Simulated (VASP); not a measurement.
# HPt16 (a cell with a defect) in VASP: single point with PBE

Aim: the single point of HPt16 (a cell with a defect) with PBE.

Everything below comes from runs of VASP 6.6.1. Logs are shortened: lines on timing, memory, paths and dates and some standing lists are left out, and cuts for length are marked.

## 1. The cell of the first run

The cell holds a defect, 17 atoms: a = 7.055 Å, b = 7.055 Å, c = 7.055 Å, α = 109.47°, β = 109.47°, γ = 109.47°.

## 2. Single point, PBE

Input file INCAR:

```
SYSTEM = HPt16
PREC = Accurate
ENCUT = 400
EDIFF = 1E-6
ISMEAR = -1
SIGMA = 1.0
LREAL = .FALSE.
LASPH = .TRUE.
NELM = 120
ALGO = Normal
ISIF = 2
LWAVE = .FALSE.
LCHARG = .FALSE.
GGA = PE
NBANDS = 94
GGA_COMPAT = .FALSE.
```

Input file KPOINTS:

```
Automatic mesh
0
G
  3 3 3
  0 0 0
```

Input file POSCAR:

```
HPt16
1.0
   -4.0729267900      4.0729267900      4.0729267900
    4.0729267900     -4.0729267900      4.0729267900
    4.0729267900      4.0729267900     -4.0729267900
Pt H
16 1
Direct
   -0.0141064406     -0.0117339453      0.0026865202
   -0.0085669352      0.2494373340      0.7490216882
   -0.0056163543      0.4994781652      0.5054657513
   -0.0059888138      0.7494399378      0.2557679167
    0.2457046374     -0.0042000509      0.7504560375
    0.2447543379      0.2494446997      0.5049458549
    0.2471252374      0.5108341267      0.2640280701
    0.2451557692      0.7494220145      0.0046400294
    0.4959055500      0.0019525271      0.5064074574
    0.5008217936      0.2494378250      0.2583720637
    0.4993083856      0.5030340847      0.0040861280
    0.4940174729      0.7494285209      0.7557753082
    0.7443345182     -0.0006100036      0.2554274981
    0.7448655860      0.2494443314      0.0050468621
    0.7433484951      0.4968312971      0.7538447555
    0.7451255955      0.7494090018      0.5046096102
    0.2060282552      0.2500765549      0.0445906615
```

Potentials or basis: VASP PAW PBE potentials, release 64 (Pt, H).

Started as:

```sh
$ cat potpaw_PBE.64/Pt/POTCAR potpaw_PBE.64/H/POTCAR > POTCAR
$ mpirun -np 1 vasp_std > vasp.out
```

OUTCAR:

```text
SYSTEM = HPt16
   PREC = Accurate
   ENCUT = 400
   EDIFF = 1E-6
   ISMEAR = -1
   LREAL = .FALSE.
   LASPH = .TRUE.
   NELM = 120
   ISIF = 2
   GGA = PE

 ion  position               nearest neighbor table
   1  0.986  0.988  0.003-  17 1.82  15 2.83  12 2.83   4 2.83  13 2.85  16 2.87   8 2.87  14 2.89
                             6 2.89   5 2.95   2 2.97  10 2.97   7 3.01
   2  0.991  0.249  0.749-  17 2.13  13 2.84   3 2.84  15 2.85   9 2.85   6 2.87   8 2.88  16 2.88
                            14 2.90  11 2.93   5 2.93   1 2.97   7 2.97
   3  0.994  0.499  0.505-  10 2.84   2 2.84   7 2.85   5 2.86   8 2.88  16 2.88  15 2.88  12 2.88
                             4 2.88  13 2.88   6 2.88  14 2.88
   4  0.994  0.749  0.256-   7 2.83   1 2.83   5 2.85  11 2.85  16 2.87  13 2.88   3 2.88  14 2.88
                             6 2.88   9 2.89  15 2.89   8 2.89
   5  0.246  0.996  0.750-   9 2.85  12 2.85   4 2.85   3 2.86   6 2.88  14 2.88   8 2.88  16 2.88
                            11 2.92   2 2.93  10 2.93   1 2.95
   6  0.245  0.249  0.505-   2 2.87  15 2.87   9 2.87  11 2.88   5 2.88  12 2.88   4 2.88   3 2.88
                            13 2.88   1 2.89   7 2.89  10 2.90
   7  0.247  0.511  0.264-  17 1.82   9 2.83   4 2.83  12 2.83   3 2.85   8 2.87  16 2.87  14 2.89
                             6 2.89  11 2.95   2 2.97  10 2.97   1 3.01
   8  0.245  0.749  0.005-  12 2.87   7 2.87   1 2.87   3 2.88  13 2.88   2 2.88  10 2.88  11 2.88
                             5 2.88   9 2.89  15 2.89   4 2.89
   9  0.496  0.002  0.506-   7 2.83   5 2.85  15 2.85  10 2.85   2 2.85  14 2.87   6 2.87  13 2.88
                            16 2.89   8 2.89  12 2.89   4 2.89
  10  0.501  0.249  0.258-  17 2.13  13 2.84   3 2.84  15 2.85   9 2.85  14 2.87  16 2.88   8 2.88
                             6 2.90  11 2.93   5 2.93   1 2.97   7 2.97
  11  0.499  0.503  0.004-  15 2.85   4 2.85  12 2.85  13 2.86   6 2.88  14 2.88  16 2.88   8 2.88
                             5 2.92   2 2.93  10 2.93   7 2.95
  12  0.494  0.749  0.756-   7 2.83   1 2.83   5 2.85  11 2.85   8 2.87   3 2.88  13 2.88   6 2.88
                            14 2.88   9 2.89  15 2.89  16 2.89
  13  0.744  0.999  0.255-  10 2.84   2 2.84   1 2.85  11 2.86  16 2.88   8 2.88   9 2.88   4 2.88
                            12 2.88   3 2.88   6 2.88  14 2.88
  14  0.745  0.249  0.005-  10 2.87  15 2.87   9 2.87  11 2.88   5 2.88   4 2.88  12 2.88   3 2.88
                            13 2.88   1 2.89   7 2.89   2 2.90
  15  0.743  0.497  0.754-   1 2.83  11 2.85   9 2.85  10 2.85   2 2.85  14 2.87   6 2.87   3 2.88
                             8 2.89  16 2.89   4 2.89  12 2.89
  16  0.745  0.749  0.505-   4 2.87   7 2.87   1 2.87  13 2.88   3 2.88  10 2.88   2 2.88  11 2.88
                             5 2.88   9 2.89  15 2.89  12 2.89
  17  0.206  0.250  0.045-   7 1.82   1 1.82  10 2.13   2 2.13

  LATTYP: Found a body centered cubic cell.
 ALAT       =     8.1458535800

  Lattice vectors:

 A1 = (  -4.0729267900,   4.0729267900,   4.0729267900)
 A2 = (   4.0729267900,  -4.0729267900,   4.0729267900)
 A3 = (   4.0729267900,   4.0729267900,  -4.0729267900)

Analysis of symmetry for initial positions (statically):
=====================================================================
 Subroutine PRICEL returns:
 Original cell was already a primitive cell.

 Routine SETGRP: Setting up the symmetry group for a
 body centered cubic supercell.

 Subroutine GETGRP returns: Found  1 space group operations
 (whereof  1 operations were pure point group operations)
 out of a pool of 48 trial point group operations.

The static configuration has the point symmetry C_1 .

Analysis of symmetry for dynamics (positions and initial velocities):
=====================================================================
 Subroutine PRICEL returns:
 Original cell was already a primitive cell.

 Routine SETGRP: Setting up the symmetry group for a
 body centered cubic supercell.

 Subroutine GETGRP returns: Found  1 space group operations
 (whereof  1 operations were pure point group operations)
 out of a pool of 48 trial point group operations.

The dynamic configuration has the point symmetry C_1 .

 Subroutine INISYM returns: Found  1 space group operations
 (whereof  1 operations are pure point group operations),
 and found     1 'primitive' translations

----------------------------------------------------------------------------------------

                                     Primitive cell

  volume of cell :     270.2588

  direct lattice vectors                    reciprocal lattice vectors
    -4.072926790  4.072926790  4.072926790     0.000000000  0.122761843  0.122761843
     4.072926790 -4.072926790  4.072926790     0.122761843  0.000000000  0.122761843
     4.072926790  4.072926790 -4.072926790     0.122761843  0.122761843  0.000000000

  length of vectors
     7.054516136  7.054516136  7.054516136     0.173611464  0.173611464  0.173611464

  position of ions in fractional coordinates (direct lattice)
[... 55 lines left out ...]

  Shift w.r.t. Gamma in fractional coordinates (k-lattice)
     0.000000000  0.000000000  0.000000000

 Subroutine IBZKPT returns following result:
 ===========================================

 Found     14 irreducible k-points:

 Following reciprocal coordinates:
            Coordinates               Weight
  0.000000  0.000000  0.000000      1.000000
  0.333333  0.000000  0.000000      2.000000
  0.000000  0.333333  0.000000      2.000000
  0.000000  0.000000  0.333333      2.000000
  0.333333  0.000000 -0.333333      2.000000
  0.333333 -0.333333  0.000000      2.000000
  0.000000  0.333333 -0.333333      2.000000
  0.333333  0.333333  0.000000      2.000000
  0.000000  0.333333  0.333333      2.000000
  0.333333  0.000000  0.333333      2.000000
 -0.333333 -0.333333 -0.333333      2.000000
 -0.333333  0.333333  0.333333      2.000000
  0.333333 -0.333333  0.333333      2.000000
  0.333333  0.333333 -0.333333      2.000000
   k-points           NKPTS =     14   k-points in BZ     NKDIM =     14   number of bands    NBANDS=     94
   number of dos      NEDOS =    301   number of ions     NIONS =     17
   total plane-waves  NPLWV = 110592
   dimension x,y,z NGX =    48 NGY =   48 NGZ =   48
   dimension x,y,z NGXF=    96 NGYF=   96 NGZF=   96
   ions per type =              16   1
   NGX,Y,Z   is equivalent  to a cutoff of  11.31, 11.31, 11.31 a.u.
   NGXF,Y,Z  is equivalent  to a cutoff of  22.62, 22.62, 22.62 a.u.
 SYSTEM =  HPt16
   PREC   = accura    normal or accurate (medium, high low for compatibility)
   ISTART =      0    job   : 0-new  1-cont  2-samecut
   ICHARG =      2    charge: 1-file 2-atom 10-const
   ISPIN  =      1    spin polarized calculation?
   LNONCOLLINEAR =      F non collinear calculations
   LSORBIT =      F    spin-orbit coupling
   LASPH  =      T    aspherical Exc in radial PAW
   ENCUT  =  400.0 eV  29.40 Ry    5.42 a.u.  11.50 11.50 11.50*2*pi/ulx,y,z
   NELM   =    120;   NELMIN=  2; NELMDL= -5     # of ELM steps
   EDIFF  = 0.1E-05   stopping-criterion for ELM
   LREAL  =      F    real-space projection
   EDIFFG = 0.1E-04   stopping-criterion for IOM
   NSW    =      0    number of steps for IOM
[... 5 lines left out ...]
   TEBEG  =    0.0;   TEEND  =   0.0 temperature during run
   PSTRESS=    0.0 pullay stress
   NELECT =     161.0000    total number of electrons
   NUPDOWN=      -1.0000    fix difference up-down
   EMIN   =  10.00;   EMAX   =-10.00  energy-range for DOS
   EFERMI =   0.00;   METHOD = LEGACY
   ISMEAR =    -1;   SIGMA  =   1.00  broadening in eV -4-tet -1-fermi 0-gaus
   EFERMI_NEDOS =   21; number of points for ismear=-14 and -15
   IALGO  =     38    algorithm
   IMIX   =      4    mixing-type and parameters
     AMIX     =   0.40;   BMIX     =  1.00
     AMIX_MAG =   1.60;   BMIX_MAG =  1.00
  volume/ion in A,a.u.               =      15.90       107.28
  Fermi-wavevector in a.u.,A,eV,Ry     =   1.377495  2.603089 25.816971  1.897494
  Thomas-Fermi vector in A             =   2.502644
   LORBIT       =      0    0 simple, 1 ext, 2 COOP (PROOUT), +10 PAW based schemes
   GGA     = PE    functional components
   LHFCALC =     F    Hartree Fock is set to
   AEXX    =    0.0000 exact exchange contribution
   IVDW    =     0    specifies the selected vdW correction
   LEPSILON=     F    determine dielectric tensor
   LRPA    =     F    only Hartree local field effects (RPA)
 non-spin polarized calculation
  energy-cutoff  :      400.00
  volume of cell :      270.26
 maximum number of plane-waves:      4935
 NGX is ok and might be reduce to    48
   NGX = 23   NGY = 23   NGZ = 23

 number of electron     160.9999998 magnetization

 Free energy of the ion-electron system (eV)
  ---------------------------------------------------
  ext. energy  EPLUGINS =         0.00000000
  ---------------------------------------------------
  free energy    TOTEN  =      -125.45003468 eV

  energy without entropy =      -82.13036517  energy(sigma->0) =     -103.79019992

 E-fermi :  10.1085     XC(G=0): -12.8645

 val. band max:       10.0468267576   @ k =  -0.3333   0.3333   0.3333
 cond. band min:      10.3570160839   @ k =   0.3333  -0.3333   0.3333
 fundamental gap:      0.3101893262
 Fermi energy:        10.1085236794

 k-point     1 :       0.0000    0.0000    0.0000
  band No.  band energies     occupation
      1      -0.1999      1.99993
      2       1.7494      1.99953
      3       3.3768      1.99762
      4       3.3807      1.99761
      5       3.6601      1.99684
      6       3.7485      1.99655
[... 1319 lines left out ...]
     91      13.4673      0.06722
     92      13.9283      0.04292
 [bands above 92 left out]

------------------------ aborting loop because EDIFF is reached ----------------------------------------

  FORCE on cell =-STRESS in cart. coord.  units (eV):
  Direction    XX          YY          ZZ          XY          YZ          ZX
  --------------------------------------------------------------------------------------
  -------------------------------------------------------------------------------------
  Total        2.4314072      1.9125839      2.4147842     -0.0037307     -0.0034905      0.0719617
  in kB       14.4141316     11.3383871     14.3155851     -0.0221170     -0.0206930      0.4266110
  external PRESSURE =      13.3560346 kB  Pullay stress =       0.0000000 kB

 VOLUME and BASIS-vectors are now :
 -----------------------------------------------------------------------------
  energy-cutoff  :      400.00
  volume of cell :      270.26
      direct lattice vectors                 reciprocal lattice vectors
    -4.072926790  4.072926790  4.072926790     0.000000000  0.122761843  0.122761843
     4.072926790 -4.072926790  4.072926790     0.122761843  0.000000000  0.122761843
     4.072926790  4.072926790 -4.072926790     0.122761843  0.122761843  0.000000000

 POSITION                                       TOTAL-FORCE (eV/Angst)
 -----------------------------------------------------------------------------------
      0.02060      0.00128      8.02967        -0.035680      0.000806     -0.027847
      0.02862      6.07280      2.00326        -0.003950      0.020209      0.001789
      0.04301      4.07444      4.02566         0.006573     -0.000777     -0.001886
      0.04560      2.03784      6.05922        -0.009110     -0.002729      0.010602
      6.11164      0.00147      2.00000         0.021622      0.000825     -0.007188
      2.07571      2.03750     -0.04377         0.009837      0.016712     -0.012924
[... 9 lines left out ...]
      2.07268      2.03779      4.03189         0.007142      0.002346     -0.005466
      0.36102      0.00221      1.67607        -0.037476      0.000679      0.027331
 -----------------------------------------------------------------------------------
    total drift:                               -0.000024      0.000076      0.000223

  FREE ENERGIE OF THE ION-ELECTRON SYSTEM (eV)
  ---------------------------------------------------
  free  energy   TOTEN  =      -125.4500346789 eV

  energy  without entropy=      -82.1303651710  energy(sigma->0) =     -103.79019992
```

Wall time 28 min (1 thread of Oxide Virtual Turin-like, shared host); peak memory 0.39 GiB.

What came out:

- Free energy: -125.4500 eV
- Pressure: 1.3 GPa
- Largest force: 0.053 eV/Å
- Band gap on the k mesh: zero (an odd number of electrons rules out a gap without spin polarisation)

Forces on the atoms (eV/Å):
```
Pt  -0.036  0.001 -0.028
Pt  -0.004  0.020  0.002
Pt   0.007 -0.001 -0.002
Pt  -0.009 -0.003  0.011
Pt   0.022  0.001 -0.007
Pt   0.010  0.017 -0.013
Pt   0.029  0.000  0.032
Pt   0.006 -0.002 -0.004
Pt  -0.036  0.000 -0.029
Pt  -0.003 -0.021  0.001
Pt   0.005  0.000 -0.019
Pt  -0.008  0.002  0.010
Pt   0.001  0.000 -0.004
Pt   0.012 -0.016 -0.012
Pt   0.035  0.000  0.040
Pt   0.007  0.002 -0.005
H   -0.037  0.001  0.027
```

Stress tensor (GPa, compression positive):
```
1.44 0.00 0.04
0.00 1.13 0.00
0.04 0.00 1.43
```

Caveat: the k points lie up to 0.36 Å⁻¹ apart, too coarse for converged energies and pressures of a metal; the highest band isn't always empty, so the run may have too few bands; so wide a smearing shifts energies and pressures; spin-orbit coupling is left out, which moves the levels of the heavy elements.

The gap in the log of VASP goes by the Fermi energy; the results here count the filled bands.

A second look at the settings:

The output of the VASP run above holds a warning:

```
Your highest band is occupied at some k-points! Unless you are
performing a calculation for an insulator or semiconductor, without
unoccupied bands, you have included TOO FEW BANDS!! Please increase
the parameter NBANDS in file INCAR to ensure that the highest band
is unoccupied at all k-points. It is always recommended to include
a few unoccupied bands to accelerate the convergence of
molecular-dynamics runs (even for insulators or semiconductors),
since the presence of unoccupied bands improves wavefunction
prediction and helps to suppress 'band-crossings'.
```

With 94 bands the highest one wasn't always empty. A run without an empty band can't tell whether further states should be occupied, and if they should, its results are off.

So the calculation was run again with this line in the INCAR, all else as before:

```
NBANDS = 132
```

The warning no longer appears.

|  | first run | second run |
| --- | --- | --- |
| energy per atom, σ → 0 (eV) | -6.1053 | -6.0809 |
| pressure (GPa) | 1.34 | 1.84 |
| largest force on an atom (eV/Å) | 0.053 | 0.057 |

With the change the energy per atom rises by 0.0244 eV and the pressure rises by 0.50 GPa. As far as this setting goes, the second run's values are the better ones. The other settings and the input cell are as before, and weren't tested.

Both runs used VASP 6.6.1, the later one in a build with local bug fixes that don't change this comparison. The second took 8.3 min on one core of an Intel Xeon Platinum 8375C, on a shared host.
